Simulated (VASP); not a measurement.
# Mg2ZnN2 (I4/mmm) in VASP: further runs

The runs below take Mg2ZnN2 through single point, with PBE.

Program: VASP 6.6.1. These are calculated values, not measurements. Logs are shortened: lines on timing, memory, paths and dates and some standing lists are left out, and cuts for length are marked.

## Step 1: The cell of the first run

The structure is tetragonal, space group I4/mmm (No. 139). The conventional cell has a = 3.158 Å, b = 3.158 Å, c = 12.243 Å, α = 90.00°, β = 90.00°, γ = 90.00°. Within 3.2 Å of Mg (site symmetry 4mm) lie 5 N at 2.17 to 2.25 Å and 8 Mg at 2.94 to 3.16 Å and 4 Zn at 3.07 Å. Zn (site symmetry 4/mmm) has 2 N at 1.84 Å within 2.4 Å. Within 2.4 Å of N (site symmetry 4mm) lie 1 Zn at 1.84 Å and 5 Mg at 2.17 to 2.25 Å.

## Step 2: Single point, PBE

Input file INCAR:

```
SYSTEM = Mg2ZnN2
PREC = Accurate ; ENCUT = 520
EDIFF = 1E-7 ; ISMEAR = 0
SIGMA = 0.01 ; LREAL = .FALSE.
LASPH = .TRUE. ; NELM = 80
ALGO = Normal ; ISIF = 2
LWAVE = .FALSE. ; LCHARG = .TRUE.
GGA = PE ; LELF = .TRUE.
LVHAR = .TRUE. ; NBANDS = 21
```

Input file KPOINTS:

```
Automatic mesh
0
G
  16 16 16
  0 0 0
```

Input file POSCAR:

```
Mg2ZnN2
1.0
   -1.5790365131      1.5790365131      6.1216322237
    1.5790365131     -1.5790365131      6.1216322237
    1.5790365131      1.5790365131     -6.1216322237
Mg Zn N
2 1 2
Direct
    0.3278634275      0.3278634275      0.0000000000
    0.6721365725      0.6721365725      0.0000000000
    0.0000000000      0.0000000000      0.0000000000
    0.1505627605      0.1505627605      0.0000000000
    0.8494372395      0.8494372395      0.0000000000
```

Potentials or basis: VASP PAW PBE potentials, release 64 (Mg, Zn, N).

Run with:

```bash
> cat potpaw_PBE.64/Mg/POTCAR potpaw_PBE.64/Zn/POTCAR potpaw_PBE.64/N/POTCAR > POTCAR
> mpirun -np 1 vasp_std > vasp.out
```

OUTCAR:

```text
SYSTEM = Mg2ZnN2
   PREC = Accurate
   ENCUT = 520
   EDIFF = 1E-7
   ISMEAR = 0
   LREAL = .FALSE.
   LASPH = .TRUE.
   NELM = 80
   ISIF = 2
   GGA = PE

 ion  position               nearest neighbor table
   1  0.328  0.328  0.000-   4 2.17   5 2.25   5 2.25   5 2.25   5 2.25   2 2.94   2 2.94   2 2.94
                             2 2.94   3 3.07   3 3.07   3 3.07   3 3.07
   2  0.672  0.672  0.000-   5 2.17   4 2.25   4 2.25   4 2.25   4 2.25   1 2.94   1 2.94   1 2.94
                             1 2.94   3 3.07   3 3.07   3 3.07   3 3.07
   3  0.000  0.000  0.000-   4 1.84   5 1.84   2 3.07   1 3.07   2 3.07   2 3.07   2 3.07   1 3.07
                             1 3.07   1 3.07
   4  0.151  0.151  0.000-   3 1.84   1 2.17   2 2.25   2 2.25   2 2.25   2 2.25
   5  0.849  0.849  0.000-   3 1.84   2 2.17   1 2.25   1 2.25   1 2.25   1 2.25

  LATTYP: Found a body centered tetragonal cell.
 ALAT       =     3.1580730262
 C/A-ratio  =     3.8768148633

  Lattice vectors:

 A1 = (  -1.5790365131,   1.5790365131,   6.1216322237)
 A2 = (   1.5790365131,  -1.5790365131,   6.1216322237)
 A3 = (   1.5790365131,   1.5790365131,  -6.1216322237)

Analysis of symmetry for initial positions (statically):
=====================================================================
 Subroutine PRICEL returns:
 Original cell was already a primitive cell.

 Routine SETGRP: Setting up the symmetry group for a
 body centered tetragonal supercell.

 Subroutine GETGRP returns: Found 16 space group operations
 (whereof 16 operations were pure point group operations)
 out of a pool of 16 trial point group operations.

The static configuration has the point symmetry D_4h.

Analysis of symmetry for dynamics (positions and initial velocities):
=====================================================================
 Subroutine PRICEL returns:
 Original cell was already a primitive cell.

 Routine SETGRP: Setting up the symmetry group for a
 body centered tetragonal supercell.

 Subroutine GETGRP returns: Found 16 space group operations
 (whereof 16 operations were pure point group operations)
 out of a pool of 16 trial point group operations.

The dynamic configuration has the point symmetry D_4h.

 Subroutine INISYM returns: Found 16 space group operations
 (whereof 16 operations are pure point group operations),
 and found     1 'primitive' translations

----------------------------------------------------------------------------------------

                                     Primitive cell

  volume of cell :      61.0536

  direct lattice vectors                    reciprocal lattice vectors
    -1.579036513  1.579036513  6.121632224     0.000000000  0.316648789  0.081677563
     1.579036513 -1.579036513  6.121632224     0.316648789  0.000000000  0.081677563
     1.579036513  1.579036513 -6.121632224     0.316648789  0.316648789  0.000000000

  length of vectors
     6.516217745  6.516217745  6.516217745     0.327013272  0.327013272  0.447809012

  position of ions in fractional coordinates (direct lattice)
     0.327863427  0.327863427  0.000000000
     0.672136573  0.672136573  0.000000000
     0.000000000  0.000000000  0.000000000
     0.150562761  0.150562761  0.000000000
     0.849437239  0.849437239  0.000000000

  ion indices of the primitive-cell ions
   primitive index   ion index
                 1           1
                 2           2
                 3           3
                 4           4
                 5           5

----------------------------------------------------------------------------------------

 KPOINTS: Automatic mesh

Automatic generation of k-mesh.
 Grid dimensions read from file:
 generate k-points for:   16   16   16

 Generating k-lattice:

  Cartesian coordinates                     Fractional coordinates (reciprocal lattice)
     0.000000000  0.019790549  0.005104848     0.062500000  0.000000000 -0.000000000
     0.019790549  0.000000000  0.005104848     0.000000000  0.062500000 -0.000000000
     0.019790549  0.019790549  0.000000000     0.000000000  0.000000000  0.062500000

  Length of vectors
     0.020438329  0.020438329  0.027988063

  Shift w.r.t. Gamma in fractional coordinates (k-lattice)
     0.000000000  0.000000000  0.000000000

 Subroutine IBZKPT returns following result:
 ===========================================

 Found    349 irreducible k-points:

 Following reciprocal coordinates:
            Coordinates               Weight
  0.000000  0.000000  0.000000      1.000000
  0.062500 -0.000000  0.000000      8.000000
  0.125000 -0.000000  0.000000      8.000000
  0.187500 -0.000000  0.000000      8.000000
  0.250000 -0.000000  0.000000      8.000000
  0.312500 -0.000000  0.000000      8.000000
[... 16 lines left out ...]
 -0.125000  0.062500 -0.000000     16.000000
 -0.062500  0.062500  0.000000      4.000000
 [... further k-points ...]
   k-points           NKPTS =    349   k-points in BZ     NKDIM =    349   number of bands    NBANDS=     21
   number of dos      NEDOS =    301   number of ions     NIONS =      5
   total plane-waves  NPLWV = 110592
   dimension x,y,z NGX =    48 NGY =   48 NGZ =   48
   dimension x,y,z NGXF=    96 NGYF=   96 NGZF=   96
   ions per type =               2   1   2
   NGX,Y,Z   is equivalent  to a cutoff of  12.25, 12.25, 12.25 a.u.
   NGXF,Y,Z  is equivalent  to a cutoff of  24.49, 24.49, 24.49 a.u.
 SYSTEM =  Mg2ZnN2
   PREC   = accura    normal or accurate (medium, high low for compatibility)
   ISTART =      0    job   : 0-new  1-cont  2-samecut
   ICHARG =      2    charge: 1-file 2-atom 10-const
   ISPIN  =      1    spin polarized calculation?
   LNONCOLLINEAR =      F non collinear calculations
   LSORBIT =      F    spin-orbit coupling
   LASPH  =      T    aspherical Exc in radial PAW
   ENCUT  =  520.0 eV  38.22 Ry    6.18 a.u.  12.12 12.12 12.12*2*pi/ulx,y,z
   NELM   =     80;   NELMIN=  2; NELMDL= -5     # of ELM steps
   EDIFF  = 0.1E-06   stopping-criterion for ELM
   LREAL  =      F    real-space projection
   EDIFFG = 0.1E-05   stopping-criterion for IOM
   NSW    =      0    number of steps for IOM
   IBRION =     -1    ionic relax: 0-MD 1-quasi-New 2-CG
   NFREE  =      0    steps in history (QN), initial steepest desc. (CG)
   ISIF   =      2    stress and relaxation
   ISYM   =      2    0-nonsym 1-usesym 2-fastsym
   POTIM  = 0.5000    time-step for ionic-motion
   TEBEG  =    0.0;   TEEND  =   0.0 temperature during run
   PSTRESS=    0.0 pullay stress
   NELECT =      26.0000    total number of electrons
   NUPDOWN=      -1.0000    fix difference up-down
   EMIN   =  10.00;   EMAX   =-10.00  energy-range for DOS
   EFERMI =   0.00;   METHOD = LEGACY
   ISMEAR =     0;   SIGMA  =   0.01  broadening in eV -4-tet -1-fermi 0-gaus
   EFERMI_NEDOS =   21; number of points for ismear=-14 and -15
   IALGO  =     38    algorithm
   IMIX   =      4    mixing-type and parameters
     AMIX     =   0.40;   BMIX     =  1.00
     AMIX_MAG =   1.60;   BMIX_MAG =  1.00
  volume/ion in A,a.u.               =      12.21        82.40
  Fermi-wavevector in a.u.,A,eV,Ry     =   1.231673  2.327524 20.640288  1.517018
  Thomas-Fermi vector in A             =   2.366473
   LORBIT       =      0    0 simple, 1 ext, 2 COOP (PROOUT), +10 PAW based schemes
   GGA     = PE    functional components
   LHFCALC =     F    Hartree Fock is set to
   AEXX    =    0.0000 exact exchange contribution
   IVDW    =     0    specifies the selected vdW correction
   LEPSILON=     F    determine dielectric tensor
   LRPA    =     F    only Hartree local field effects (RPA)
 non-spin polarized calculation
 Gauss-broadening in eV      SIGMA  =   0.01
  energy-cutoff  :      520.00
  volume of cell :       61.05
 maximum number of plane-waves:      1668
   NGX = 25   NGY = 25   NGZ = 25

 number of electron      25.9999996 magnetization

 Free energy of the ion-electron system (eV)
  ---------------------------------------------------
  ext. energy  EPLUGINS =         0.00000000
  ---------------------------------------------------
  free energy    TOTEN  =       -23.14448108 eV

  energy without entropy =      -23.14448108  energy(sigma->0) =      -23.14448108

 E-fermi :   3.5970     XC(G=0): -10.5089

 val. band max:        3.5128358668   @ k =  -0.3750   0.3750   0.3750
 cond. band min:       4.0019309580   @ k =  -0.2500   0.3125   0.2500
 fundamental gap:      0.4890950913
 Fermi energy:         3.5970030112

 k-point     1 :       0.0000    0.0000    0.0000
  band No.  band energies     occupation
      1     -11.0568      2.00000
      2      -9.7608      2.00000
      3      -4.1730      2.00000
      4      -3.8512      2.00000
      5      -3.5701      2.00000
      6      -3.5701      2.00000
[... 13 lines left out ...]
     20      12.9059      0.00000
     21      12.9479      0.00000

 k-point     2 :       0.0625   -0.0000    0.0000
  band No.  band energies     occupation
      1     -11.0273      2.00000
      2      -9.7475      2.00000
      3      -4.1624      2.00000
      4      -3.8443      2.00000
      5      -3.5821      2.00000
      6      -3.5691      2.00000
[... 13 lines left out ...]
     20      12.9432      0.00000
     21      13.8802      0.00000

 k-point     3 :       0.1250   -0.0000    0.0000
  band No.  band energies     occupation
      1     -10.9410      2.00000
      2      -9.7097      2.00000
      3      -4.1310      2.00000
      4      -3.8251      2.00000
      5      -3.6172      2.00000
      6      -3.5661      2.00000
[... 13 lines left out ...]
     20      13.0561      0.00000
     21      14.4326      0.00000

 k-point     4 :       0.1875   -0.0000    0.0000
  band No.  band energies     occupation
      1     -10.8050      2.00000
      2      -9.6537      2.00000
      3      -4.0805      2.00000
      4      -3.7966      2.00000
      5      -3.6729      2.00000
      6      -3.5617      2.00000
[... 13 lines left out ...]
     20      13.2471      0.00000
     21      14.2262      0.00000

 k-point     5 :       0.2500   -0.0000    0.0000
  band No.  band energies     occupation
      1     -10.6317      2.00000
      2      -9.5898      2.00000
      3      -4.0157      2.00000
      4      -3.7614      2.00000
      5      -3.7417      2.00000
      6      -3.5564      2.00000
[... 13 lines left out ...]
     20      13.5182      0.00000
     21      14.1383      0.00000

 k-point     6 :       0.3125   -0.0000    0.0000
  band No.  band energies     occupation
      1     -10.4400      2.00000
      2      -9.5315      2.00000
      3      -3.9511      2.00000
      4      -3.8171      2.00000
      5      -3.7087      2.00000
      6      -3.5680      2.00000
[... 13 lines left out ...]
     20      13.8679      0.00000
     21      14.1913      0.00000

 k-point     7 :       0.3750   -0.0000    0.0000
  band No.  band energies     occupation
      1     -10.2565      2.00000
      2      -9.4919      2.00000
      3      -3.9386      2.00000
      4      -3.8447      2.00000
      5      -3.6385      2.00000
      6      -3.5870      2.00000
[... 13 lines left out ...]
     20      14.1901      0.00000
     21      14.2880      0.00000
[... 291 lines left out ...]
      1     -10.4358      2.00000
      2      -9.4892      2.00000
      3      -3.9597      2.00000
      4      -3.8165      2.00000
      5      -3.7073      2.00000
      6      -3.5767      2.00000
[... 13 lines left out ...]
     20      13.7921      0.00000
     21      14.5945      0.00000

 k-point    21 :      -0.2500    0.0625   -0.0000
  band No.  band energies     occupation
      1     -10.6231      2.00000
      2      -9.5495      2.00000
      3      -4.0275      2.00000
      4      -3.7538      2.00000
      5      -3.7413      2.00000
      6      -3.5673      2.00000
[... 13 lines left out ...]
     20      13.9072      0.00000
     21      14.4907      0.00000

 k-point    22 :      -0.1875    0.0625   -0.0000
  band No.  band energies     occupation
      1     -10.7911      2.00000
      2      -9.6180      2.00000
      3      -4.0892      2.00000
      4      -3.7883      2.00000
      5      -3.6717      2.00000
      6      -3.5729      2.00000
[... 13 lines left out ...]
     20      14.1114      0.00000
     21      14.3803      0.00000

 k-point    23 :      -0.1250    0.0625   -0.0000
  band No.  band energies     occupation
      1     -10.9217      2.00000
      2      -9.6805      2.00000
      3      -4.1341      2.00000
      4      -3.8172      2.00000
      5      -3.6162      2.00000
      6      -3.5777      2.00000
[... 13 lines left out ...]
     20      14.0466      0.00000
     21      14.5999      0.00000

 k-point    24 :      -0.0625    0.0625    0.0000
  band No.  band energies     occupation
      1     -11.0027      2.00000
      2      -9.7259      2.00000
      3      -4.1588      2.00000
      4      -3.8370      2.00000
      5      -3.5824      2.00000
      6      -3.5796      2.00000
[... 13 lines left out ...]
     20      13.8373      0.00000
     21      14.0336      0.00000

 [... further k-points ...]
[... 5 lines left out ...]
  --------------------------------------------------------------------------------------
  -------------------------------------------------------------------------------------
  Total       -0.1533486     -0.1533486      0.3369346      0.0000000      0.0000000     -0.0000000
  in kB       -4.0241928     -4.0241928      8.8418807      0.0000000      0.0000000     -0.0000000
  external PRESSURE =       0.2644983 kB  Pullay stress =       0.0000000 kB

 VOLUME and BASIS-vectors are now :
 -----------------------------------------------------------------------------
  energy-cutoff  :      520.00
  volume of cell :       61.05
      direct lattice vectors                 reciprocal lattice vectors
    -1.579036513  1.579036513  6.121632224     0.000000000  0.316648789  0.081677563
     1.579036513 -1.579036513  6.121632224     0.316648789  0.000000000  0.081677563
     1.579036513  1.579036513 -6.121632224     0.316648789  0.316648789  0.000000000

 POSITION                                       TOTAL-FORCE (eV/Angst)
 -----------------------------------------------------------------------------------
      0.00000      0.00000      4.01412        -0.000000     -0.000000     -0.017047
      0.00000      0.00000      8.22915        -0.000000     -0.000000      0.017047
      0.00000      0.00000      0.00000        -0.000000     -0.000000      0.000000
      0.00000      0.00000      1.84338        -0.000000     -0.000000      0.121855
      0.00000      0.00000     10.39988         0.000000      0.000000     -0.121855
 -----------------------------------------------------------------------------------
    total drift:                               -0.000000      0.000000      0.000000

  FREE ENERGIE OF THE ION-ELECTRON SYSTEM (eV)
  ---------------------------------------------------
  free  energy   TOTEN  =       -23.1444810833 eV

  energy  without entropy=      -23.1444810833  energy(sigma->0) =      -23.14448108
```

Wall time 22 min (1 thread of Intel Xeon Platinum 8259CL at 2.50GHz (Skylake/Cascade Lake), shared host); peak memory 0.69 GiB.

Results:

```yaml
Free_energy: -23.1445 eV
Pressure: 0.0 GPa
Largest_force: 0.122 eV/Å
Band_gap_on_the_k_mesh: 0.49 eV (least direct gap 0.57 eV)
```

Forces on the atoms (eV/Å):
```
Mg   0.000  0.000 -0.017
Mg   0.000  0.000  0.017
Zn   0.000  0.000  0.000
N    0.000  0.000  0.122
N    0.000  0.000 -0.122
```

Levels at points of the mesh, in eV from the valence-band top:
| k point | band 9 | band 10 | band 11 | band 12 | band 13 | band 14 | band 15 | band 16 | band 17 | band 18 |
| --- | --- | --- | --- | --- | --- | --- | --- | --- | --- | --- |
| (0.00, 0.00, 0.00) | -2.12 | -0.64 | -0.64 | -0.55 | -0.55 | 0.65 | 5.01 | 7.15 | 7.42 | 9.03 |
| (0.50, 0.00, 0.00) | -4.36 | -2.90 | -2.62 | -0.56 | -0.14 | 0.82 | 3.82 | 7.10 | 7.26 | 8.96 |
| (0.50, 0.50, 0.00) | -3.29 | -3.20 | -2.51 | -2.21 | -1.99 | 2.50 | 3.00 | 3.67 | 5.80 | 7.20 |
| (0.50, 0.50, 0.50) | -4.40 | -1.11 | -1.11 | -0.01 | -0.01 | 2.73 | 3.80 | 6.85 | 7.11 | 8.86 |

A k mesh can miss the band edges.

## Step 3: Single point, PBE

Input file INCAR:

```
  ALGO = Normal
  EDIFF = 1E-6
  ENCUT = 600
  GGA = PE
  GGA_COMPAT = False
  ISIF = 2
  ISMEAR = 0
  LASPH = True
  LCHARG = False
  LREAL = False
  LWAVE = False
  NBANDS = 29
  NELM = 120
  PREC = Accurate
  SIGMA = 0.02
```

Input file KPOINTS:

```
k-points
0
Gamma
  12 12 12
```

Input file POSCAR:

```
Mg2ZnN2
1.0
   -1.5790504157      1.5790504157      6.1221042162
    1.5790504157     -1.5790504157      6.1221042162
    1.5790504157      1.5790504157     -6.1221042162
Mg Zn N
2 1 2
Direct
    0.3278748076      0.3278748076      0.0000000000
    0.6721251924      0.6721251924      0.0000000000
    0.0000000000      0.0000000000      0.0000000000
    0.1505430198      0.1505430198      0.0000000000
    0.8494569802      0.8494569802      0.0000000000
```

Potentials or basis: VASP PAW PBE potentials, release 64 (Mg_sv, Zn, N).

Run with:

```bash
> cat potpaw_PBE.64/Mg_sv/POTCAR potpaw_PBE.64/Zn/POTCAR potpaw_PBE.64/N/POTCAR > POTCAR
> mpirun -np 1 vasp_std > vasp.out
```

Wall time 23 min (1 thread of Intel Xeon Platinum 8259CL at 2.50GHz (Skylake/Cascade Lake), shared host); peak memory 0.6 GiB.

Results (log left out):

- Free energy: -23.1515 eV
- Pressure: 0.2 GPa
- Largest force: 0.101 eV/Å
- Band gap on the k mesh: 0.53 eV (least direct gap 0.60 eV)

Forces in eV/Å, atoms in the order of the input:
```
Mg   0.000  0.000  0.006
Mg   0.000  0.000 -0.006
Zn   0.000  0.000  0.000
N    0.000  0.000  0.101
N    0.000  0.000 -0.101
```

Stress tensor (GPa, compression positive):
```
-0.16  0.00  0.00
 0.00 -0.16  0.00
 0.00  0.00  0.83
```

Levels at points of the mesh, in eV from the valence-band top:
| k point | band 17 | band 18 | band 19 | band 20 | band 21 | band 22 | band 23 | band 24 | band 25 | band 26 |
| --- | --- | --- | --- | --- | --- | --- | --- | --- | --- | --- |
| (0.00, 0.00, 0.00) | -2.13 | -0.64 | -0.64 | -0.55 | -0.55 | 0.66 | 5.04 | 7.16 | 7.42 | 9.03 |
| (0.50, 0.00, 0.00) | -4.35 | -2.89 | -2.61 | -0.56 | -0.14 | 0.83 | 3.82 | 7.10 | 7.26 | 8.98 |
| (0.50, 0.50, 0.00) | -3.28 | -3.19 | -2.51 | -2.21 | -1.99 | 2.50 | 3.02 | 3.67 | 5.85 | 7.21 |
| (0.50, 0.50, 0.50) | -4.39 | -1.11 | -1.11 | -0.01 | -0.01 | 2.73 | 3.82 | 6.89 | 7.10 | 8.86 |

Caveat: the cutoff is under 1.25 times the usual one of these potentials, so pressure, stress and relaxed cells hold a basis-set (Pulay) error.

(Part 1 of 2 ends here.)

Refining the calculation:

A setting needs another look in one of the VASP runs behind these results (Mg2ZnN2, PBE, 12×12×12 mesh, Mg_sv). ENCUT = 600 eV leaves little margin over the default cutoff (ENMAX) of the Mg_sv potential. An incomplete basis shows most in the stress, where it acts as a false pressure (Pulay stress), and so also in a relaxed cell. The usual choice for stresses is about 1.3 times the largest ENMAX.

The run was repeated with this line in the INCAR, and nothing else changed:

```
ENCUT = 650
```

|  | first run | second run |
| --- | --- | --- |
| pressure (GPa) | 0.17 | -0.03 |
| gap on the k mesh (eV) | 0.53 | 0.53 |
| largest force on an atom (eV/Å) | 0.101 | 0.102 |

With the change the pressure falls by 0.20 GPa. As far as this setting goes, the second run's values are the better ones. The other settings and the input cell are as before, and weren't tested.

Both runs used VASP 6.6.1, the later one in a build with local bug fixes that don't change this comparison. The second took 10 min on one core of an Intel Xeon 6975P-C, on a shared host.
